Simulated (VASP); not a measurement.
# Ga2SiS (P4/mmm) in VASP: further runs, part 2 of 2

VASP 6.6.1. The steps go on from the part before.

## Step 5: Single point, PBE

This run uses another cell than the first one, of 18.61 Å³/atom.

The input, INCAR:

```
SYSTEM = Ga2SiS
ALGO = Normal
EDIFF = 1E-6
ENCUT = 500
GGA = PE
GGA_COMPAT = .FALSE.
ISIF = 2
ISMEAR = 0
LASPH = .TRUE.
LCHARG = .TRUE.
LELF = .TRUE.
LREAL = .FALSE.
LVHAR = .TRUE.
LWAVE = .FALSE.
NBANDS = 26
NELM = 120
PREC = Accurate
SIGMA = 0.15
```

The input, KPOINTS:

```
k-points
0
G
  4 4 4
  0 0 0
```

The input, POSCAR:

```
Ga2SiS
1.0
    3.7795442185      0.0000000000      0.0000000000
    0.0000000000      3.7795442185      0.0000000000
    0.0000000000      0.0000000000      5.2100384731
Ga Si S
2 1 1
Direct
    0.0000000000      0.5000000000      0.5000000000
    0.5000000000      0.0000000000      0.5000000000
    0.0000000000      0.0000000000      0.0000000000
    0.5000000000      0.5000000000      0.0000000000
```

Potentials or basis: VASP PAW PBE potentials, release 64 (Ga_d, Si, S).

On the command line:

```sh
cat potpaw_PBE.64/Ga_d/POTCAR potpaw_PBE.64/Si/POTCAR potpaw_PBE.64/S/POTCAR > POTCAR
mpirun -np 1 vasp_std > vasp.out
```

OUTCAR:

```text
SYSTEM = Ga2SiS
   EDIFF = 1E-6
   ENCUT = 500
   GGA = PE
   ISIF = 2
   ISMEAR = 0
   LASPH = .TRUE.
   LREAL = .FALSE.
   NELM = 120
   PREC = Accurate

 ion  position               nearest neighbor table
   1  0.000  0.500  0.500-   2 2.67   2 2.67   2 2.67   2 2.67
   2  0.500  0.000  0.500-   1 2.67   1 2.67   1 2.67   1 2.67
   3  0.000  0.000  0.000-   4 2.67   4 2.67   4 2.67   4 2.67
   4  0.500  0.500  0.000-   3 2.67   3 2.67   3 2.67   3 2.67

  LATTYP: Found a simple tetragonal cell.
 ALAT       =     3.7795442185
 C/A-ratio  =     1.3784832699

  Lattice vectors:

 A1 = (   3.7795442185,   0.0000000000,   0.0000000000)
 A2 = (   0.0000000000,   3.7795442185,   0.0000000000)
 A3 = (   0.0000000000,   0.0000000000,   5.2100384731)

Analysis of symmetry for initial positions (statically):
=====================================================================
 Subroutine PRICEL returns:
 Original cell was already a primitive cell.

 Routine SETGRP: Setting up the symmetry group for a
[... 162 lines left out ...]
  free energy    TOTEN  =       -14.34416480 eV

  energy without entropy =      -14.33091926  energy(sigma->0) =      -14.33754203

 E-fermi :   6.3778     XC(G=0): -10.6323

 val. band max:        6.3571138112   @ k =   0.0000   0.0000   0.2500
 cond. band min:       6.4982021075   @ k =   0.5000   0.0000   0.0000
 fundamental gap:      0.1410882963
 Fermi energy:         6.3777799649

 k-point     1 :       0.0000    0.0000    0.0000
  band No.  band energies     occupation
      1      -9.0953      2.00000
      2      -8.9749      2.00000
      3      -8.9520      2.00000
      4      -8.8295      2.00000
      5      -8.8295      2.00000
      6      -8.6481      2.00000
[... 511 lines left out ...]
     25      13.3896      0.00000
     26      13.4692      0.00000

------------------------ aborting loop because EDIFF is reached ----------------------------------------

  FORCE on cell =-STRESS in cart. coord.  units (eV):
  Direction    XX          YY          ZZ          XY          YZ          ZX
  --------------------------------------------------------------------------------------
  -------------------------------------------------------------------------------------
  Total        0.0521333      0.0521333      0.0623944      0.0000000      0.0000000      0.0000000
  in kB        1.1222916      1.1222916      1.3431875      0.0000000      0.0000000      0.0000000
  external PRESSURE =       1.1959236 kB  Pullay stress =       0.0000000 kB

 VOLUME and BASIS-vectors are now :
 -----------------------------------------------------------------------------
  energy-cutoff  :      500.00
  volume of cell :       74.43
      direct lattice vectors                 reciprocal lattice vectors
     3.779544218  0.000000000  0.000000000     0.264582167  0.000000000  0.000000000
     0.000000000  3.779544218  0.000000000     0.000000000  0.264582167  0.000000000
     0.000000000  0.000000000  5.210038473     0.000000000  0.000000000  0.191937162

 POSITION                                       TOTAL-FORCE (eV/Angst)
 -----------------------------------------------------------------------------------
      0.00000      1.88977      2.60502         0.000000      0.000000      0.000000
      1.88977      0.00000      2.60502         0.000000      0.000000      0.000000
      0.00000      0.00000      0.00000         0.000000      0.000000      0.000000
      1.88977      1.88977      0.00000         0.000000      0.000000      0.000000
 -----------------------------------------------------------------------------------
    total drift:                                0.000000      0.000000      0.000000

  FREE ENERGIE OF THE ION-ELECTRON SYSTEM (eV)
  ---------------------------------------------------
  free  energy   TOTEN  =       -14.3441648025 eV

  energy  without entropy=      -14.3309192566  energy(sigma->0) =      -14.33754203
```

OSZICAR:

```text
N       E                     dE             d eps       ncg     rms          rms(c)
DAV:   1     0.236654508440E+03    0.23665E+03   -0.16667E+04   956   0.205E+03
DAV:   2     0.143189381385E+02   -0.22234E+03   -0.21427E+03  1000   0.441E+02
DAV:   3    -0.134628628111E+02   -0.27782E+02   -0.26941E+02  1234   0.118E+02
DAV:   4    -0.144757966784E+02   -0.10129E+01   -0.10078E+01  1082   0.228E+01
DAV:   5    -0.145053159160E+02   -0.29519E-01   -0.29486E-01  1252   0.386E+00    0.741E+00
DAV:   6    -0.143599826201E+02    0.14533E+00   -0.30632E-01  1302   0.619E+00    0.464E+00
DAV:   7    -0.143455756475E+02    0.14407E-01   -0.89113E-02  1142   0.178E+00    0.114E+00
DAV:   8    -0.143441629678E+02    0.14127E-02   -0.86576E-03  1104   0.624E-01    0.152E-01
DAV:   9    -0.143441338977E+02    0.29070E-04   -0.76719E-04  1116   0.200E-01    0.703E-02
DAV:  10    -0.143441588970E+02   -0.24999E-04   -0.83042E-05  1038   0.825E-02    0.222E-02
DAV:  11    -0.143441650084E+02   -0.61114E-05   -0.15855E-05  1274   0.319E-02    0.735E-03
DAV:  12    -0.143441648025E+02    0.20593E-06   -0.11519E-06   690   0.935E-03
   1 F= -.14344165E+02 E0= -.14337542E+02  d E =-.132455E-01
```

stdout:

```text
POSCAR found type information on POSCAR GaSiS
 POSCAR found :  3 types and       4 ions
 scaLAPACK will be used
 LDA part: xc-table for (Slater+PW92), standard interpolation
 POSCAR, INCAR and KPOINTS ok, starting setup
 FFT: planning ... GRIDC
 FFT: planning ... GRID_SOFT
 FFT: planning ... GRID
 WAVECAR not read
 entering main loop
```

Run time: 26 s. Hardware: 1 thread of Intel Xeon 8481C, shared host; peak memory 0.19 GiB.

Results:

* Free energy: -14.3442 eV
* Pressure: 0.1 GPa
* Band gap on the k mesh: zero (bands 18 and 19 overlap by 2.82 eV)

Caveat: the k points lie up to 0.42 Å⁻¹ apart, too coarse for converged energies and pressures of a metal.

## Step 6: Single point, PBE

This run uses another cell than the first one, of 18.23 Å³/atom.

The input, INCAR:

```
SYSTEM = Ga2SiS
PREC = Accurate
ENCUT = 500
EDIFF = 1E-6
ISMEAR = 0
SIGMA = 0.15
LREAL = .False.
LASPH = .True.
NELM = 120
ALGO = Normal
ISIF = 2
LWAVE = .False.
LCHARG = .True.
GGA = PE
LELF = .True.
LVHAR = .True.
NBANDS = 26
GGA_COMPAT = .False.
```

The input, KPOINTS:

```
Automatic mesh
0
Gamma
  4 4 3
  0 0 0
```

The input, POSCAR:

```
Ga2SiS
1.0
    3.7462515216      0.0000000000      0.0000000000
    0.0000000000      3.7462515216      0.0000000000
    0.0000000000      0.0000000000      5.1958533756
Ga Si S
2 1 1
Direct
    0.0000000000      0.0000000000      0.5000000000
    0.5000000000      0.5000000000      0.0000000000
    0.5000000000      0.5000000000      0.5000000000
    0.0000000000      0.0000000000      0.0000000000
```

Potentials or basis: VASP PAW PBE potentials, release 64 (Ga_d, Si, S).

On the command line:

```sh
cat potpaw_PBE.64/Ga_d/POTCAR potpaw_PBE.64/Si/POTCAR potpaw_PBE.64/S/POTCAR > POTCAR
mpirun -np 1 vasp_std > vasp.out
```

Run time: 20 s. Hardware: 1 thread of Intel Xeon 8481C, shared host; peak memory 0.18 GiB.

It converged, with:

| Property | Result |
| --- | --- |
| Free energy | -15.5657 eV |
| Pressure | 0.0 GPa |
| Band gap on the k mesh | zero (bands 18 and 19 overlap by 3.58 eV) |

Stress tensor (GPa, compression positive):
```
-0.12  0.00  0.00
 0.00 -0.12  0.00
 0.00  0.00  0.26
```

Levels at points of the mesh, in eV from the Fermi level:
| k point | band 14 | band 15 | band 16 | band 17 | band 18 | band 19 | band 20 | band 21 | band 22 | band 23 |
| --- | --- | --- | --- | --- | --- | --- | --- | --- | --- | --- |
| (0.00, 0.00, 0.00) | -3.70 | -3.18 | -3.18 | -0.29 | 0.26 | 0.26 | 1.52 | 3.34 | 6.97 | 6.97 |
| (0.50, 0.00, 0.00) | -5.06 | -4.22 | -2.57 | -1.90 | 0.99 | 1.13 | 1.85 | 3.54 | 4.70 | 5.50 |
| (0.50, 0.50, 0.00) | -5.74 | -3.88 | -3.71 | -2.44 | -2.44 | -2.15 | -1.70 | 3.48 | 3.48 | 8.64 |

Caveat: the k points lie up to 0.42 Å⁻¹ apart, too coarse for converged energies and pressures of a metal.

## Step 7: Relaxation of cell and atoms, PBE

This run uses another cell than the first one, of 21.11 Å³/atom.

The input, INCAR:

```
ALGO = Normal
EDIFF = 1E-7
EDIFFG = -0.08
ENCUT = 500
GGA = PE
GGA_COMPAT = False
IBRION = 2
ISIF = 3
ISMEAR = 0
LASPH = True
LCHARG = False
LREAL = False
LWAVE = False
NELM = 120
NELMIN = 4
NSW = 36
PREC = Accurate
SIGMA = 0.15
```

The input, KPOINTS:

```
k-points
0
Gamma
  4 4 3
```

The input, POSCAR:

```
Ga2SiS
1.0
    4.0039940200      0.0000000000      0.0000000000
    0.0000000000      4.0039940200      0.0000000000
    0.0000000000      0.0000000000      5.2672464900
Ga Si S
2 1 1
Direct
    0.5000000000      0.5000000000      0.2802567800
    0.5000000000      0.5000000000      0.7197432200
    0.0000000000      0.0000000000      0.0000000000
    0.0000000000      0.0000000000      0.5000000000
```

On the command line:

```sh
cat potpaw_PBE.64/Ga_d/POTCAR potpaw_PBE.64/Si/POTCAR potpaw_PBE.64/S/POTCAR > POTCAR
mpirun -np 1 vasp_std > vasp.out
```

Wall time 88 s (1 thread of Intel Xeon 8481C, shared host); peak memory 0.2 GiB.

It converged, with:

* Free energy: -14.7191 eV
* Relaxed volume: 18.68 Å³/atom
* Relaxed cell: a = 3.805 Å, b = 3.805 Å, c = 5.163 Å, α = 90.00°, β = 90.00°, γ = 90.00°
* Space group after relaxing (to 0.1 Å): P4/mmm (No. 123)
* Energy gained by relaxing: 99.7 meV/atom
* Ionic steps: 7
* Pressure after relaxing: -0.1 GPa
* Largest force after relaxing: 0.035 eV/Å
* Band gap on the k mesh: zero (bands 18 and 19 overlap by 3.21 eV)

Forces in eV/Å, atoms in the order of the input:
```
Ga   0.000  0.000  0.035
Ga   0.000  0.000 -0.035
Si   0.000  0.000  0.000
S    0.000  0.000  0.000
```

Stress tensor (GPa, compression positive):
```
-0.14  0.00  0.00
 0.00 -0.14  0.00
 0.00  0.00  0.05
```

Step by step:
```csv
step,energy change (eV),largest force (eV/Å),pressure (GPa),volume (Å³)
1,0.0000,2.2664,-2.36,84.44
2,-0.3247,0.3027,-3.16,80.68
3,-0.3453,0.0879,-3.08,79.70
4,-0.3464,0.1902,-3.02,79.43
5,-0.3947,0.2347,0.29,74.32
6,-0.3957,0.2250,-0.17,74.90
7,-0.3990,0.0351,-0.07,74.74
```

Final structure:
```
CELL_PARAMETERS angstrom
3.80478 0.00000 0.00000
0.00000 3.80478 0.00000
0.00000 0.00000 5.16259
ATOMIC_POSITIONS crystal
Ga 0.50000 0.50000 0.25319
Ga 0.50000 0.50000 0.74681
Si 0.00000 0.00000 0.00000
S 0.00000 0.00000 0.50000
```

Levels at points of the mesh, in eV from the Fermi level:
```tsv
k point	band 14	band 15	band 16	band 17	band 18	band 19	band 20	band 21	band 22
(0.00, 0.00, 0.00)	-4.23	-3.24	-3.24	0.33	0.68	1.14	1.14	3.10	4.15
(0.50, 0.00, 0.00)	-5.59	-3.80	-2.56	-2.20	0.52	1.29	1.53	2.23	4.25
(0.50, 0.50, 0.00)	-5.70	-5.49	-4.84	-1.34	-1.09	-1.09	-0.84	0.94	0.94
```

Caveat: the k points lie up to 0.41 Å⁻¹ apart in the final cell, too coarse for converged energies and pressures of a metal; the relaxation stopped at a loose force limit of 0.08 eV/Å, so its end isn't a converged minimum.

## Step 8: Summary

| task | cell | k mesh | gap on the mesh (eV) | pressure (GPa) | relaxed volume (Å³/atom) | largest force (eV/Å) |
| --- | --- | --- | --- | --- | --- | --- |
| relaxation of cell and atoms | relaxed from a = 3.683, b = 3.683, c = 5.207 Å, 4 atoms, atomic positions A | 4 × 4 × 3 | none | -0.1 | 18.23 | - |
| relaxation of cell and atoms | relaxed from a = 3.874, b = 3.874, c = 5.265 Å, 4 atoms, atomic positions A | 4 × 4 × 3 | none | 0.1 | 18.23 | - |
| relaxation of cell and atoms | relaxed from a = 3.472, b = 3.472, c = 6.817 Å, 4 atoms, atomic positions B | 4 × 4 × 2 | - | -0.3 | 17.30 | 0.03 |
| single point | a = 3.780, b = 3.780, c = 5.210 Å, 4 atoms, atomic positions C | 4 × 4 × 4 | none | 0.1 | - | - |
| single point | a = 3.746, b = 3.746, c = 5.196 Å, 4 atoms, atomic positions A | 4 × 4 × 3 | none | 0.0 | - | - |
| relaxation of cell and atoms | relaxed from a = 4.004, b = 4.004, c = 5.267 Å, 4 atoms, atomic positions D | 4 × 4 × 3 | none | -0.1 | 18.68 | 0.04 |

Alike in all rows: level PBE; potentials or basis VASP PAW PBE potentials, release 64 (Ga_d, Si, S); no spin polarisation; cutoff (eV) 500; smearing gaussian 0.15 eV.

Caveats: all runs use coarse meshes; the relaxation stopped at a loose force limit of 0.08 eV/Å, so its end isn't a converged minimum (at least some runs); the volume moved by over 15 % at a fixed basis, so the end points are rough (at least some runs); the highest band isn't always empty, so the run may have too few bands (at least some runs).

Absolute energies hang on the potentials; compare differences alone.

The gap in the log of VASP goes by the Fermi energy; the results here count the filled bands.

Checking the settings:

The output of one of the VASP runs behind these results (Ga2SiS, PBE, 4×4×2 mesh; its input isn't in this part, but step 8 uses its results) holds a warning:

```
Your highest band is occupied at some k-points! Unless you are
performing a calculation for an insulator or semiconductor, without
unoccupied bands, you have included TOO FEW BANDS!! Please increase
the parameter NBANDS in file INCAR to ensure that the highest band
is unoccupied at all k-points. It is always recommended to include
a few unoccupied bands to accelerate the convergence of
molecular-dynamics runs (even for insulators or semiconductors),
since the presence of unoccupied bands improves wavefunction
prediction and helps to suppress 'band-crossings'.
```

With 22 bands the highest one wasn't always empty. A run without an empty band can't tell whether further states should be occupied, and if they should, its results are off.

So the calculation was run again with this line in the INCAR, all else as before:

```
NBANDS = 31
```

The warning no longer appears.

|  | first run | second run |
| --- | --- | --- |
| relaxed volume per atom (Å³) | 17.30 | 17.30 |

Here the values hardly move, which could only be known by checking.

Both runs used VASP 6.6.1, the later one in a build with local bug fixes. The second took 60 s on one core of an Intel Xeon 6975P-C, on a shared host.
